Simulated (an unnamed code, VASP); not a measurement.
# BN (Qingsongite): VASP beside the unnamed code, part 2 of 2

Wanted: the spread between two codes on one cell, functional and k mesh. The cell is taken from a series of runs on this material, whose earlier steps may have relaxed, scaled, displaced or heated it; both programs get it as it stands.

VASP 6.6.1 and the unnamed code.

So far: Starting point; VASP: G0W0 gap, LDA.

**3. The unnamed code: G0W0 gap, LDA**

Level of this step: the unnamed code beside VASP: G0W0 on Kohn-Sham DFT, plane waves, LDA (unnamed code).

The unnamed code runs on its default PAW (the set named soft_2) files.

The same cell, functional (in two slightly different forms) and mesh now go to the unnamed code, which takes its cutoff from its data sets.

input.yaml reads:

```yaml
crystal:
  lattice:
    - [0.0, 1.8075, 1.8075]
    - [1.8075, 0.0, 1.8075]
    - [1.8075, 1.8075, 0.0]
  atoms:
    - { symbol: B, position: [0.0, 0.0, 0.0] }
    - { symbol: "N", position: [0.25, 0.25, 0.25] }
kpoints:
  mp_grid: { grid: [8, 8, 8] }
hamiltonian:
  xc: lda
scf:
  occupations: { method: fixed }
output:
  eigenvalues: true
gw:
  n_empty_bands: 75
  ecut_chi: 200
  qp_bands: [v2, c2]
  qp_kpoints: band_edges
  screening: { model: contour_deformation }
```

The run is started by

```console
dft run input.yaml --threads 8 --pin off --max-ram 16384MiB --backend cpu --events-out ev --progress --plain --runs-dir out
```

Numbers of over 12 decimals in the logs are rounded to 6 here.

The log of the run:

```text
Engine: dft, aarch64-unknown-linux-gnu
Pseudopotentials: kind: paw
Pseudopotential: B, paw, valence charge 3, recommended cutoff 420 eV (normal), B.paw
Pseudopotential: N, paw, valence charge 5, recommended cutoff 420 eV (normal), N.paw
Functional definition: SPW92
  exchange = slater_x
  correlation = pw_c
Crystal: 2 atoms, lattice volume = 11.810 Å³
Basis set: ecut = 420 eV, 259 PW (Γ)
Bands: 8, of which v1, the nominal top of the filled ones, is band 4 counted from 1 (3 counted from 0)
Symmetry: 24 space group operations
Space group: F-43m (ITA 216), of the structure as read, at distance tolerance 2.3e-5 Å
k-points: 29 of 512 (time reversal used)
Non-local potential: B, projectors of the file, l = 0: 2, l = 1: 2, l = 2: 1
Non-local potential: N, projectors of the file, l = 0: 2, l = 1: 2, l = 2: 1
PAW form: soft (Blöchl's): semilocal exchange-correlation on the pseudo side does not see the compensation charge
PAW frozen core: B, regenerated for the run's functional, and the local potential with it (the file was generated under x = pbe(κ = 0.804, μ = 0.219515), c = pbe(β = 0.066725))
PAW frozen core: N, regenerated for the run's functional, and the local potential with it (the file was generated under x = pbe(κ = 0.804, μ = 0.219515), c = pbe(β = 0.066725))
PAW one-centre angular grid: B, 110 points (default); XC on 64 Gauss nodes
PAW one-centre angular grid: N, 110 points (default); XC on 64 Gauss nodes
Initial density: superposition of atomic densities (neutral atoms: chi_scale 0, normalization atom), corrected by the library's trained network
Initial wavefunctions: pseudopotential atomic-orbital guess
Functional: x = slater, c = lda
SCF iter   1: F=—  HF=-526.458037 eV  |F-HF|=—  |Δ(HF+E_count)|=         —  Δρ=7.32e-3  dr2=4.61e-3  ethr=1.77e-3  ⟨swp⟩=3.7  Hψ=1316  notcnv=0  defer=44
preconditioner: auto → none  [insulator: Δε(μ)=4.305 eV  Ē_g=19.817 eV  n_scr=0 (ndim 8)  ℏωp=30.6 eV  f_vac=0.000  ε∞_Penn≈3.4]
SCF iter   2: F=—  HF=-526.456767 eV  |F-HF|=—  |Δ(HF+E_count)|=   1.27e-3  Δρ=3.20e-3  dr2=4.41e-4  ethr=5.76e-5  ⟨swp⟩=2.2  Hψ=539  notcnv=0  defer=52
SCF iter   3: F=—  HF=-526.456629 eV  |F-HF|=—  |Δ(HF+E_count)|=   1.37e-4  Δρ=1.34e-3  dr2=7.37e-5  ethr=5.51e-6  ⟨swp⟩=2.8  Hψ=396  notcnv=0  defer=51
SCF iter   4: F=—  HF=-526.456609 eV  |F-HF|=—  |Δ(HF+E_count)|=   2.08e-5  Δρ=3.88e-4  dr2=6.11e-6  ethr=9.22e-7  ⟨swp⟩=1.0  Hψ=232  notcnv=0
SCF iter   5: F=—  HF=-526.456607 eV  |F-HF|=—  |Δ(HF+E_count)|=   1.73e-6  Δρ=5.28e-5  dr2=1.20e-7  ethr=7.64e-8  ⟨swp⟩=1.0  Hψ=232  notcnv=0
SCF iter   6: F=-526.456607 eV  HF=-526.456607 eV  |F-HF|=2.69e-11  |Δ(HF+E_count)|=   1.36e-8  Δρ=3.04e-6  dr2=3.83e-10  ethr=1.25e-9  ⟨swp⟩=3.9  Hψ=870  notcnv=0
SCF 1 converged in 6 iterations: F = -526.456607 eV  dr2 = 3.83e-10
  greatest PAW one-centre occupation: 0.780 electrons in one spin orbital (limit 2), on the N atom at site 1 (counted from 0), in its partial waves of l = 0
NSCF: frozen V_eff on 29 k-points
G₀W₀ screening: q 1/29
G₀W₀ screening: q 2/29 (q-point 23)
G₀W₀ screening: q 3/29 (q-point 26)
G₀W₀ screening: q 4/29 (q-point 7)
G₀W₀ screening: q 5/29 (q-point 8)
G₀W₀ screening: q 6/29 (q-point 9)
G₀W₀ screening: q 7/29 (q-point 10)
G₀W₀ screening: q 8/29 (q-point 11)
G₀W₀ screening: q 9/29 (q-point 14)
G₀W₀ screening: q 10/29 (q-point 15)
G₀W₀ screening: q 11/29 (q-point 16)
G₀W₀ screening: q 12/29 (q-point 19)
G₀W₀ screening: q 13/29 (q-point 22)
G₀W₀ screening: q 14/29 (q-point 24)
G₀W₀ screening: q 15/29 (q-point 25)
G₀W₀ screening: q 16/29 (q-point 27)
G₀W₀ screening: q 17/29 (q-point 12)
G₀W₀ screening: q 18/29 (q-point 17)
G₀W₀ screening: q 19/29 (q-point 20)
G₀W₀ screening: q 20/29 (q-point 28)
G₀W₀ screening: q 21/29 (q-point 2)
G₀W₀ screening: q 22/29 (q-point 3)
G₀W₀ screening: q 23/29 (q-point 4)
G₀W₀ screening: q 24/29 (q-point 6)
G₀W₀ screening: q 25/29 (q-point 13)
G₀W₀ screening: q 26/29 (q-point 18)
G₀W₀ screening: q 27/29 (q-point 29)
G₀W₀ screening: q 28/29 (q-point 5)
G₀W₀ screening: q 29/29 (q-point 21)
G₀W₀ self-energy: k 1/11
G₀W₀ self-energy: k 2/11
G₀W₀ self-energy: k 3/11
G₀W₀ self-energy: k 4/11
G₀W₀ self-energy: k 5/11
G₀W₀ self-energy: k 6/11
G₀W₀ self-energy: k 7/11
G₀W₀ self-energy: k 8/11
G₀W₀ self-energy: k 9/11
G₀W₀ self-energy: k 10/11
G₀W₀ self-energy: k 11/11
SCF converged after 6 iterations
Free energy (F): -526.456607 eV
Harris-Foulkes:  -526.456607 eV  (|F-HF|=2.69e-11)
Internal energy: -526.456607 eV  (E = F + TS)
E sigma→0 (E₀):  -526.456607 eV
Fermi energy:    10.922760 eV
--- Per-component energies (eV) ---
  E_band       = 24.805945
  E_kinetic    = 185.144438
  E_local      = -176.548950  (includes V_loc(G=0)·N_el)
  E_nonlocal   = 58.497371
  E_hartree    = 48.602156
  E_xc         = -92.553765
  E_vxc        = -115.539013  (∫ρ·V_xc dr)
  E_paw        = -191.339185  (= ΣΔE_a)
  E_vpaw       = -23.952447  (= ΣTr[D̂ρ^β])
  E_aug_tail   = 0.000099  (compensation charges beyond the density's cutoff)
  E_ewald      = -358.384650
  E_core_change = 0.125878  (= ΣΔE_core)
  E_smearing   = -0.000000  (= −TS)
  E_closure    = 0.000000  (closes the sum)
  Σ components = -526.456607   (vs F -526.456607, Δ=0.00e0)
--- Band table (eV; the first three rows and the last of 29) ---
  k-point 0: bands = ["-9.1513", "10.9228", "10.9228", "10.9228", "19.6195", "19.6195", "19.6195", "21.3342"]
  k-point 1: bands = ["-8.7708", "9.0633", "10.5419", "10.5419", "20.0267", "20.1890", "20.1890", "22.4613"]
  k-point 2: bands = ["-7.6642", "5.4719", "9.7907", "9.7907", "20.5516", "21.1340", "21.1340", "24.3888"]
  k-point 28: bands = ["-3.1604", "3.4186", "3.9001", "4.3642", "20.3651", "24.1399", "25.1818", "25.5811"]
--- G₀W₀: contour deformation, 6 samples at zero and on the imaginary axis and 2 off it, 512 q-points, 75 empty bands' worth ---
  eigenvalues of the whole cell's RPA ε∞ on this k-mesh (on a slab, of 1 + 4πα/V) = 4.4284, 4.4284, 4.4284; static W/v taken at q = 0 is 0.225813
  bands read: the sum over 79 bands ends inside a degenerate multiplet in 2 slots, whose members it reads at an even weight; the widest, k=0: bands 78 to 80 (counted from 1) at 2/3 each
  gw.qp_kpoints: band_edges: 11 of 29 stored k-points solved, in 1 pass; an edge of the gap read off the rows below is read off those points alone
    valence top: of the k-points left out ik 10 came nearest to being solved in a further pass, in band 4 (counted from 1, as in the quasiparticle table): it holds the edge there only if its correction is more favourable than any solved in that band by at least 1.195 eV; those differ by 0.371 eV
    conduction bottom: of the k-points left out ik 18 came nearest to being solved in a further pass, in band 5 (counted from 1, as in the quasiparticle table): it holds the edge there only if its correction is more favourable than any solved in that band by at least 1.133 eV; those differ by 0.668 eV
    ik  band        ε_KS         Σx   Σc(E_QP)       V_xc       Z   E_QP_lin       E_QP  E_QP is
     0     3     10.9228   -22.8239     2.5055   -19.4752  0.8237    10.0767    10.0795  root
     0     4     10.9228   -22.8239     2.5055   -19.4752  0.8237    10.0767    10.0795  root
     0     5     19.6195    -7.9919    -5.5935   -15.0837  0.8375    21.1285    21.1178  root
     0     6     19.6195    -7.9919    -5.5935   -15.0837  0.8375    21.1285    21.1178  root
     1     3     10.5419   -22.6547     2.5723   -19.2097  0.8231     9.6661     9.6693  root
     1     4     10.5419   -22.6547     2.5723   -19.2097  0.8231     9.6661     9.6693  root
     1     5     20.0267    -8.7951    -5.6320   -15.7767  0.8339    21.3853    21.3763  root
     1     6     20.1890    -8.0993    -5.7334   -15.3661  0.8342    21.7344    21.7225  root
     2     3      9.7907   -22.5132     2.7522   -18.8256  0.8214     8.8515     8.8553  root
     2     4      9.7907   -22.5132     2.7522   -18.8256  0.8214     8.8515     8.8553  root
     2     5     20.5516    -9.4862    -5.7198   -16.3934  0.8304    21.7464    21.7390  root
     2     6     21.1340    -8.0500    -5.9674   -15.5918  0.8297    22.7222    22.7084  root
     3     3      9.1929   -22.5208     2.9226   -18.6090  0.8195     8.1992     8.2037  root
     3     4      9.1929   -22.5208     2.9226   -18.6090  0.8195     8.1992     8.2037  root
     3     5     20.9700    -9.9271    -5.7698   -16.7780  0.8285    22.0573    22.0511  root
     3     6     21.4984    -7.7975    -5.9895   -15.3319  0.8304    23.0569    23.0433  root
     4     3      8.9760   -22.5427     2.9884   -18.5451  0.8188     7.9619     7.9668  root
     4     4      8.9760   -22.5427     2.9884   -18.5451  0.8188     7.9619     7.9668  root
     4     5     21.1261   -10.0921    -5.7835   -16.9180  0.8280    22.1744    22.1685  root
     4     6     21.5043    -7.6778    -5.9484   -15.1445  0.8318    23.0357    23.0227  root
     5     3      9.8054   -22.3156     2.6943   -18.6971  0.8220     8.8775     8.8812  root
     5     4      9.8054   -22.3156     2.6943   -18.6971  0.8220     8.8775     8.8812  root
     5     5     18.9604    -8.1473    -5.4413   -14.9315  0.8398    20.3116    20.3034  root
     5     6     21.1455    -8.4229    -5.9289   -15.9428  0.8288    22.7504    22.7365  root
[...]
20     3      5.9990   -22.2124     3.6930   -17.3048  0.8076     4.7746     4.7843  root
    20     4      5.9990   -22.2124     3.6930   -17.3048  0.8076     4.7746     4.7843  root
    20     5     15.2834    -8.1183    -4.6720   -13.6795  0.8518    16.1755    16.1727  root
    20     6     20.0923    -7.8942    -5.2874   -14.1696  0.8472    21.0848    21.0804  root
    23     3      6.1152   -22.6346     3.7754   -17.5623  0.8065     4.8069     4.8182  root
    23     4      7.4551   -22.0240     3.2700   -17.6414  0.8147     6.3357     6.3425  root
    23     5     20.3609    -8.0260    -5.5581   -14.8905  0.8361    21.6760    21.6673  root
    23     6     22.0402    -8.4572    -6.1125   -15.8974  0.8257    23.3787    23.3678  root
```

Elapsed: 11 s, on 8 threads of Arm Neoverse V2, shared host; peak memory 0.31 GiB.

The column dr2 measures how far the density is from self-consistency, as an energy; F and HF (Harris–Foulkes) agree once it is small.

**4. Side by side**

Known differences besides the potentials themselves: the two LDA forms differ slightly; fixed occupations in the unnamed code, narrow Gaussian smearing in VASP; the cutoff is 420 eV in the unnamed code and 450 eV in VASP; VASP's log shows a relativistic correction to its local exchange, the unnamed code's none; the unnamed code integrates over frequency by contour deformation, VASP on a grid of NOMEGA points; the unnamed code's G0W0 levels solve the quasiparticle equation, VASP's are linearised. Total energies have different zeros and are not compared.

Both answers:

| quantity | unnamed code | VASP | difference |
| --- | --- | --- | --- |
| G0W0 gap on the mesh (eV) | 6.09 | 6.04 | +0.05 |
| Kohn-Sham gap under it (eV) | 4.36 | 4.35 | +0.01 |

**5. Results**

```yaml
difference_in_g0w0_gap_on_the_mesh_g0w0_gap_lda: 0.054 eV
```

What this shows: The difference in G0W0 gap on the mesh is 0.054 eV (G0W0 gap, LDA). How closely two codes agree says nothing of how well the functional describes the real material.

[Lines on the potential files, build, host, timing and source positions are cut from VASP's logs without a mark.]

[Logs are printed without paths, hosts, clocks, repeated set-up lines and the standing remarks that a program may print on its own settings, such as how far it seeks lower states.]

[Hosts, paths, dates, database ids (printed as entryN), source tags and the programs' standing remarks are cut or masked in the printed files.]
